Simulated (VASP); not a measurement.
# TiMoSe3 in VASP: notebook, part 2 of 2

VASP 6.6.1. Earlier steps stand in the parts before.

## (3) Relaxation of cell and atoms, PBE

This run uses another cell than the first one, of 23.79 Å³/atom, 0.938 times its volume.

Contents of INCAR:

```
ALGO     = Fast           # electronic algorithm
EDIFF    = 1E-4           # SCF threshold, eV
EDIFFG   = -0.08          # ionic threshold
ENCUT    = 520            # plane-wave cutoff, eV
GGA      = PE             # functional
IBRION   = 2              # ionic algorithm
ISIF     = 3              # what is computed and relaxed
ISMEAR   = 0              # smearing method
LASPH    = True           # aspherical terms in the spheres
LCHARG   = False          # write CHGCAR
LREAL    = False          # projectors in reciprocal space
LWAVE    = False          # write WAVECAR
NELM     = 60             # most SCF steps
NSW      = 24             # ionic steps
PREC     = Normal         # precision mode
SIGMA    = 0.15           # smearing width, eV
```

Contents of KPOINTS:

```
k-points
0
Gamma
  3 3 3
```

Contents of POSCAR:

```
TiMoSe3
1.0
    4.9179399500      0.0000000000      0.0000000000
    0.0000000000      4.9179399500      0.0000000000
    0.0000000000      0.0000000000      4.9179399500
Ti Mo Se
1 1 3
Direct
    0.5000000000      0.5000000000      0.5000000000
    0.0000000000      0.0000000000      0.0000000000
    0.0000000000      0.5000000000      0.5000000000
    0.5000000000      0.0000000000      0.5000000000
    0.5000000000      0.5000000000      0.0000000000
```

Potentials or basis: VASP PAW PBE potentials, release 64 (Ti_sv, Mo_sv, Se).

Launch:

```bash
$ cat potpaw_PBE.64/Ti_sv/POTCAR potpaw_PBE.64/Mo_sv/POTCAR potpaw_PBE.64/Se/POTCAR > POTCAR
$ mpirun -np 1 vasp_std > vasp.out
```

OUTCAR:

```text
EDIFF = 1E-4
   EDIFFG = -0.08
   ENCUT = 520
   GGA = PE
   IBRION = 2
   ISIF = 3
   ISMEAR = 0
   LASPH = True
   LREAL = False
   NELM = 60
   NSW = 24
   PREC = Normal

 ion  position               nearest neighbor table
   1  0.500  0.500  0.500-   3 2.46   4 2.46   5 2.46   5 2.46   4 2.46   3 2.46
   2  0.000  0.000  0.000-
   3  0.000  0.500  0.500-   1 2.46   1 2.46
   4  0.500  0.000  0.500-   1 2.46   1 2.46
   5  0.500  0.500  0.000-   1 2.46   1 2.46

  LATTYP: Found a simple cubic cell.
 ALAT       =     4.9179399500

  Lattice vectors:

 A1 = (   4.9179399500,   0.0000000000,   0.0000000000)
 A2 = (   0.0000000000,   4.9179399500,   0.0000000000)
 A3 = (   0.0000000000,   0.0000000000,   4.9179399500)

Analysis of symmetry for initial positions (statically):
=====================================================================
 Subroutine PRICEL returns:
 Original cell was already a primitive cell.

 Routine SETGRP: Setting up the symmetry group for a
 simple cubic supercell.

 Subroutine GETGRP returns: Found 48 space group operations
 (whereof 48 operations were pure point group operations)
 out of a pool of 48 trial point group operations.

The static configuration has the point symmetry O_h .

Analysis of symmetry for dynamics (positions and initial velocities):
[... 131 lines left out ...]
  energy-cutoff  :      520.00
  volume of cell :      118.95
 maximum number of plane-waves:      3217
   NGX = 19   NGY = 19   NGZ = 19

--------------------------------------- Ionic step        1  -------------------------------------------

 number of electron      43.9999948 magnetization

 Free energy of the ion-electron system (eV)
  ---------------------------------------------------
  ext. energy  EPLUGINS =         0.00000000
  ---------------------------------------------------
  free energy    TOTEN  =       -26.47312587 eV

  energy without entropy =      -26.36868131  energy(sigma->0) =      -26.42090359

 E-fermi :   4.8445     XC(G=0):  -9.9320

 val. band max:        4.7599608243   @ k =   0.3333   0.3333   0.3333
 cond. band min:       4.8570479811   @ k =   0.3333   0.0000   0.0000
 fundamental gap:      0.0970871568
 Fermi energy:         4.8444568641

 k-point     1 :       0.0000    0.0000    0.0000
  band No.  band energies     occupation
      1     -56.3694      2.00000
      2     -52.8566      2.00000
      3     -30.4225      2.00000
      4     -30.4225      2.00000
      5     -30.4225      2.00000
      6     -29.1392      2.00000
[... 182 lines left out ...]
--------------------------------------- Ionic step        3  -------------------------------------------

 number of electron      44.0000025 magnetization

 Free energy of the ion-electron system (eV)
  ---------------------------------------------------
  ext. energy  EPLUGINS =         0.00000000
  ---------------------------------------------------
  free energy    TOTEN  =       -26.56090705 eV

  energy without entropy =      -26.46219350  energy(sigma->0) =      -26.51155028

 E-fermi :   5.4277     XC(G=0): -10.2034

 val. band max:        5.3440785014   @ k =   0.3333   0.3333   0.3333
 cond. band min:       5.4316437633   @ k =   0.3333   0.0000   0.0000
 fundamental gap:      0.0875652619
 Fermi energy:         5.4276637743

 k-point     1 :       0.0000    0.0000    0.0000
  band No.  band energies     occupation
      1     -55.7675      2.00000
      2     -52.1205      2.00000
      3     -29.8210      2.00000
      4     -29.8210      2.00000
      5     -29.8210      2.00000
      6     -28.4325      2.00000
[... 137 lines left out ...]
  FREE ENERGIE OF THE ION-ELECTRON SYSTEM (eV)
  ---------------------------------------------------
  free  energy   TOTEN  =       -26.5609070528 eV

  energy  without entropy=      -26.4621935026  energy(sigma->0) =      -26.51155028

 reached required accuracy - stopping structural energy minimisation
```

CONTCAR:

```text
TiMoSe3
   1.00000000000000
     4.8226580822141170   -0.0000000000000000   -0.0000000000000000
    -0.0000000000000000    4.8226580822141170   -0.0000000000000000
     0.0000000000000000   -0.0000000000000000    4.8226580822141170
  Ti              Mo              Se
     1     1     3
Direct
     0.5000000000000000    0.5000000000000000    0.5000000000000000
     0.0000000000000000    0.0000000000000000    0.0000000000000000
     0.0000000000000000    0.5000000000000000    0.5000000000000000
     0.5000000000000000    0.0000000000000000    0.5000000000000000
     0.5000000000000000    0.5000000000000000    0.0000000000000000

  0.00000000E+00  0.00000000E+00  0.00000000E+00
  0.00000000E+00  0.00000000E+00  0.00000000E+00
  0.00000000E+00  0.00000000E+00  0.00000000E+00
  0.00000000E+00  0.00000000E+00  0.00000000E+00
  0.00000000E+00  0.00000000E+00  0.00000000E+00
```

Wall time 24 s (1 thread of Intel Xeon 6975P-C (Granite Rapids), shared host); peak memory 0.16 GiB.

Results:

```yaml
Free_energy: -26.5609 eV
Relaxed_volume: 22.43 Å³/atom
Relaxed_cell: a = 4.823 Å, b = 4.823 Å, c = 4.823 Å, α = 90.00°, β = 90.00°, γ = 90.00°
Space_group_after_relaxing_to_0.05_Å: Pm-3m (No. 221)
Energy_gained_by_relaxing: 17.6 meV/atom
Ionic_steps: 3
Pressure_after_relaxing: 0.0 GPa
Band_gap_on_the_k_mesh: none (metal or under the smearing width)
```

The path:
| step | energy change (eV) | largest force (eV/Å) | pressure (GPa) | volume (Å³) |
| --- | --- | --- | --- | --- |
| 1 | 0.0000 | 0.0000 | -3.94 | 118.95 |
| 2 | -0.0676 | 0.0000 | 2.14 | 109.16 |
| 3 | -0.0878 | 0.0000 | 0.04 | 112.17 |

Final structure:
```
Ti Mo Se
1.0
     4.82266    0.00000    0.00000
     0.00000    4.82266    0.00000
     0.00000    0.00000    4.82266
Ti Mo Se
1 1 3
Direct
  0.50000 0.50000 0.50000
  0.00000 0.00000 0.00000
  0.00000 0.50000 0.50000
  0.50000 0.00000 0.50000
  0.50000 0.50000 0.00000
```

Caveat: the k mesh is coarse (spacing up to 0.43 Å⁻¹), so the values aren't converged; the relaxation stopped at a loose force limit of 0.08 eV/Å, so its end isn't a converged minimum.

## (4) Relaxation of cell and atoms, PBE

This run uses another cell than the first one, of 21.44 Å³/atom, 0.845 times its volume.

INCAR is that of step 3.

Contents of KPOINTS:

```
k-points
0
Gamma
  5 5 2
```

Contents of POSCAR:

```
TiMoSe3
1.0
    3.4500000000      0.0000000000      0.0000000000
   -1.7250000000      2.9877876400      0.0000000000
    0.0000000000      0.0000000000     10.4000000000
Ti Mo Se
1 1 3
Direct
    0.0000000000      0.0000000000      0.4650000000
    0.6666666700      0.3333333300      0.1620000000
    0.6666666700      0.3333333300      0.6000000000
    0.3333333300      0.6666666700      0.3240000000
    0.3333333300      0.6666666700      0.0000000000
```

Launch:

```bash
$ cat potpaw_PBE.64/Ti_sv/POTCAR potpaw_PBE.64/Mo_sv/POTCAR potpaw_PBE.64/Se/POTCAR > POTCAR
$ mpirun -np 1 vasp_std > vasp.out
```

Run time: 1.9 min. Hardware: 1 thread of Intel Xeon 6975P-C (Granite Rapids), shared host; peak memory 0.18 GiB.

The run converged. Its results:

```yaml
Free_energy: -32.2176 eV
Relaxed_volume: 22.45 Å³/atom
Relaxed_cell: a = 3.358 Å, b = 3.358 Å, c = 11.495 Å, α = 90.00°, β = 90.00°, γ = 120.00°
Space_group_after_relaxing_to_0.05_Å: P3m1 (No. 156)
Energy_gained_by_relaxing: 118.0 meV/atom
Ionic_steps: 13
Pressure_after_relaxing: 0.0 GPa
Largest_force_after_relaxing: 0.018 eV/Å
Band_gap_on_the_k_mesh: none (metal or under the smearing width)
```

Forces on the atoms (eV/Å):
```
Ti   0.000  0.000  0.018
Mo   0.000  0.000  0.000
Se   0.000  0.000 -0.006
Se   0.000  0.000 -0.015
Se   0.000  0.000  0.002
```

Stress tensor (GPa, compression positive):
```
 0.20  0.00  0.00
 0.00  0.20  0.00
 0.00  0.00 -0.41
```

Step by step:
| step | energy change (eV) | largest force (eV/Å) | pressure (GPa) | volume (Å³) |
| --- | --- | --- | --- | --- |
| 1 | 0.0000 | 2.0946 | 6.04 | 107.20 |
| 2 | -0.2513 | 1.3092 | -5.31 | 120.22 |
| 3 | -0.3080 | 1.1618 | -2.59 | 116.06 |
| 4 | -0.4697 | 0.5263 | -0.34 | 114.48 |
| 5 | -0.4726 | 0.5638 | -0.01 | 114.28 |
| 6 | -0.5408 | 0.4596 | 0.12 | 113.77 |
| 7 | -0.5793 | 0.3689 | 0.54 | 112.87 |
| 8 | -0.5804 | 0.3459 | 0.55 | 112.69 |
| 9 | -0.5770 | 0.3614 | -1.42 | 114.32 |
| 10 | -0.5853 | 0.1777 | -0.36 | 113.38 |
| 11 | -0.5883 | 0.1134 | -0.11 | 112.76 |
| 12 | -0.5889 | 0.0983 | 0.15 | 112.22 |
| 13 | -0.5902 | 0.0181 | 0.00 | 112.27 |

Final structure:
```
CELL_PARAMETERS angstrom
3.35821 0.00000 0.00000
-1.67910 2.90829 0.00000
0.00000 0.00000 11.49532
ATOMIC_POSITIONS crystal
Ti 0.00000 0.00000 0.47397
Mo 0.66667 0.33333 0.14712
Se 0.66667 0.33333 0.61280
Se 0.33333 0.66667 0.31187
Se 0.33333 0.66667 0.00524
```

Levels at points of the mesh, in eV from the Fermi level:
```csv
k point,band 19,band 20,band 21,band 22,band 23,band 24,band 25,band 26
"(0.00, 0.00, 0.00)",-1.29,-1.29,-1.20,0.20,0.48,0.48,0.77,0.77
"(0.00, 0.00, 0.50)",-1.28,-1.28,-1.07,0.19,0.48,0.48,0.77,0.77
```

Caveat: the k mesh is coarse (spacing up to 0.42 Å⁻¹), so the values aren't converged; this functional lacks dispersion, which binds the layers, so the pressure and a relaxed spacing across them are unreliable; the relaxation stopped at a loose force limit of 0.08 eV/Å, so its end isn't a converged minimum.

## (5) Relaxation of cell and atoms, PBE

This run uses another cell than the first one, of 20.55 Å³/atom, 0.810 times its volume.

INCAR is that of step 4.

Contents of KPOINTS:

```
k-points
0
Gamma
  3 3 3
```

Contents of POSCAR:

```
TiMoSe3
1.0
    4.6838316600      0.0000000000      0.0000000000
    0.0000000000      4.6838316600      0.0000000000
    0.0000000000      0.0000000000      4.6838316600
Ti Mo Se
1 1 3
Direct
    0.0000000000      0.0000000000      0.0000000000
    0.5000000000      0.5000000000      0.5000000000
    0.5000000000      0.5000000000      0.0000000000
    0.0000000000      0.5000000000      0.5000000000
    0.5000000000      0.0000000000      0.5000000000
```

Potentials or basis: VASP PAW PBE potentials, release 64 (Ti_sv, Mo_sv, Se).

Launch:

```bash
$ cat potpaw_PBE.64/Ti_sv/POTCAR potpaw_PBE.64/Mo_sv/POTCAR potpaw_PBE.64/Se/POTCAR > POTCAR
$ mpirun -np 1 vasp_std > vasp.out
```

OUTCAR:

```text
EDIFF = 1E-4
   EDIFFG = -0.08
   ENCUT = 520
   GGA = PE
   IBRION = 2
   ISIF = 3
   ISMEAR = 0
   LASPH = True
   LREAL = False
   NELM = 60
   NSW = 24
   PREC = Normal

 ion  position               nearest neighbor table
   1  0.000  0.000  0.000-
   2  0.500  0.500  0.500-   3 2.34   4 2.34   5 2.34   3 2.34   5 2.34   4 2.34
   3  0.500  0.500  0.000-   2 2.34   2 2.34
   4  0.000  0.500  0.500-   2 2.34   2 2.34
   5  0.500  0.000  0.500-   2 2.34   2 2.34

  LATTYP: Found a simple cubic cell.
 ALAT       =     4.6838316600

  Lattice vectors:

 A1 = (   4.6838316600,   0.0000000000,   0.0000000000)
[... 166 lines left out ...]

------------------------ aborting loop because EDIFF is reached ----------------------------------------

  FORCE on cell =-STRESS in cart. coord.  units (eV):
  Direction    XX          YY          ZZ          XY          YZ          ZX
  --------------------------------------------------------------------------------------
  -------------------------------------------------------------------------------------
  Total       10.3099626     10.3099626     10.3099626      0.0000000     -0.0000000     -0.0000000
  in kB      160.7547587    160.7547587    160.7547587      0.0000000     -0.0000000     -0.0000000
  external PRESSURE =     160.7547587 kB  Pullay stress =       0.0000000 kB
[... 545 lines left out ...]
--------------------------------------- Ionic step        9  -------------------------------------------

 number of electron      43.9999929 magnetization

 Free energy of the ion-electron system (eV)
  ---------------------------------------------------
  ext. energy  EPLUGINS =         0.00000000
  ---------------------------------------------------
  free energy    TOTEN  =       -26.86318568 eV

  energy without entropy =      -26.69818820  energy(sigma->0) =      -26.78068694

 E-fermi :   5.3408     XC(G=0):  -9.8747

 val. band max:        5.3244911748   @ k =   0.0000   0.0000   0.0000
 cond. band min:       5.3806744304   @ k =   0.3333   0.0000   0.0000
 fundamental gap:      0.0561832555
 Fermi energy:         5.3407728464
[... 146 lines left out ...]
  FREE ENERGIE OF THE ION-ELECTRON SYSTEM (eV)
  ---------------------------------------------------
  free  energy   TOTEN  =       -26.8631856846 eV

  energy  without entropy=      -26.6981881980  energy(sigma->0) =      -26.78068694

 reached required accuracy - stopping structural energy minimisation
```

OSZICAR:

```text
N       E                     dE             d eps       ncg     rms          rms(c)
DAV:   1     0.475771891814E+03    0.47577E+03   -0.22729E+04   224   0.165E+03
DAV:   2     0.178357676841E+02   -0.45794E+03   -0.44973E+03   234   0.450E+02
DAV:   3    -0.298589666568E+02   -0.47695E+02   -0.46540E+02   330   0.120E+02
[... 353 lines left out ...]
RMM:   5    -0.268629937679E+02    0.30494E-03   -0.18590E-02   256   0.618E-01    0.192E-01
RMM:   6    -0.268628858121E+02    0.10796E-03   -0.24073E-03   240   0.289E-01    0.774E-02
RMM:   7    -0.268630444626E+02   -0.15865E-03   -0.12752E-03   202   0.128E-01    0.716E-02
RMM:   8    -0.268631635108E+02   -0.11905E-03   -0.31189E-04   154   0.849E-02    0.377E-02
RMM:   9    -0.268631856846E+02   -0.22174E-04   -0.24222E-04   150   0.759E-02
   9 F= -.26863186E+02 E0= -.26780687E+02  d E =-.994066E+00
```

CONTCAR:

```text
TiMoSe3
   1.00000000000000
     4.9133993920505432   -0.0000000000000000   -0.0000000000000000
     0.0000000000000000    4.9133993920505432   -0.0000000000000000
    -0.0000000000000000   -0.0000000000000000    4.9133993920505432
  Ti              Mo              Se
     1     1     3
Direct
     0.0000000000000000    0.0000000000000000    0.0000000000000000
     0.5000000000000000    0.5000000000000000    0.5000000000000000
     0.5000000000000000    0.5000000000000000    0.0000000000000000
     0.0000000000000000    0.5000000000000000    0.5000000000000000
     0.5000000000000000    0.0000000000000000    0.5000000000000000

  0.00000000E+00  0.00000000E+00  0.00000000E+00
  0.00000000E+00  0.00000000E+00  0.00000000E+00
  0.00000000E+00  0.00000000E+00  0.00000000E+00
  0.00000000E+00  0.00000000E+00  0.00000000E+00
  0.00000000E+00  0.00000000E+00  0.00000000E+00
```

It took 2.4 min on 1 thread of Intel Xeon 6975P-C (Granite Rapids), shared host; peak memory 0.17 GiB.

Results:

| Property | Result |
| --- | --- |
| Free energy | -26.8632 eV |
| Relaxed volume | 23.72 Å³/atom |
| Relaxed cell | a = 4.913 Å, b = 4.913 Å, c = 4.913 Å, α = 90.00°, β = 90.00°, γ = 90.00° |
| Space group after relaxing (to 0.05 Å) | Pm-3m (No. 221) |
| Energy gained by relaxing | 139.0 meV/atom |
| Ionic steps | 9 |
| Pressure after relaxing | 0.0 GPa |

Step by step:
| step | energy change (eV) | largest force (eV/Å) | pressure (GPa) | volume (Å³) |
| --- | --- | --- | --- | --- |
| 1 | 0.0000 | 0.0000 | 16.08 | 102.76 |
| 2 | 13.2322 | 0.0000 | 3.19 | 136.57 |
| 3 | 5.7977 | 0.0000 | -7.04 | 150.30 |
| 4 | 1.9195 | 0.0000 | -7.99 | 140.49 |
| 5 | 0.2990 | 0.0000 | -7.99 | 137.66 |
| 6 | -0.5710 | 0.0000 | 3.00 | 111.92 |
| 7 | -0.6559 | 0.0000 | 2.99 | 114.53 |
| 8 | -0.6920 | 0.0000 | -0.79 | 119.76 |
| 9 | -0.6950 | 0.0000 | -0.02 | 118.62 |

Final structure:
```
Ti Mo Se
1.0
     4.91340    0.00000    0.00000
     0.00000    4.91340    0.00000
     0.00000    0.00000    4.91340
Ti Mo Se
1 1 3
Direct
  0.00000 0.00000 0.00000
  0.50000 0.50000 0.50000
  0.50000 0.50000 0.00000
  0.00000 0.50000 0.50000
  0.50000 0.00000 0.50000
```

Caveat: the k mesh is coarse (spacing up to 0.45 Å⁻¹), so the values aren't converged; the volume moved by over 15 % at a fixed basis, so the end points are rough; the bands computed are all filled at some k points, so no gap is given; the relaxation stopped at a loose force limit of 0.08 eV/Å, so its end isn't a converged minimum.

The «fundamental gap» in VASP's log is the distance between the sampled levels on either side of the Fermi energy, which even a metal has on a finite mesh.

Checking the settings:

The output of one of the VASP runs behind these results (TiMoSe3, PBE, 3×3×3 mesh) holds a warning:

```
Your highest band is occupied at some k-points! Unless you are
performing a calculation for an insulator or semiconductor, without
unoccupied bands, you have included TOO FEW BANDS!! Please increase
the parameter NBANDS in file INCAR to ensure that the highest band
is unoccupied at all k-points. It is always recommended to include
a few unoccupied bands to accelerate the convergence of
molecular-dynamics runs (even for insulators or semiconductors),
since the presence of unoccupied bands improves wavefunction
prediction and helps to suppress 'band-crossings'.
```

With 26 bands the highest one wasn't always empty. A run without an empty band can't tell whether further states should be occupied, and if they should, its results are off.

So the calculation was run again with this line in the INCAR, and nothing else changed:

```
NBANDS = 37
```

The warning no longer appears.

|  | first run | second run |
| --- | --- | --- |
| energy per atom, σ → 0 (eV) | -5.3561 | -5.3556 |
| relaxed volume per atom (Å³) | 23.72 | 23.77 |
| relaxed length of the first cell vector (Å) | 4.913 | 4.917 |

Here the values hardly move, which could only be known by checking.

Both runs used VASP 6.6.1, the later one in a build with local bug fixes. The second took 64 s on one core of an Intel Xeon Platinum 8375C, on a shared host.
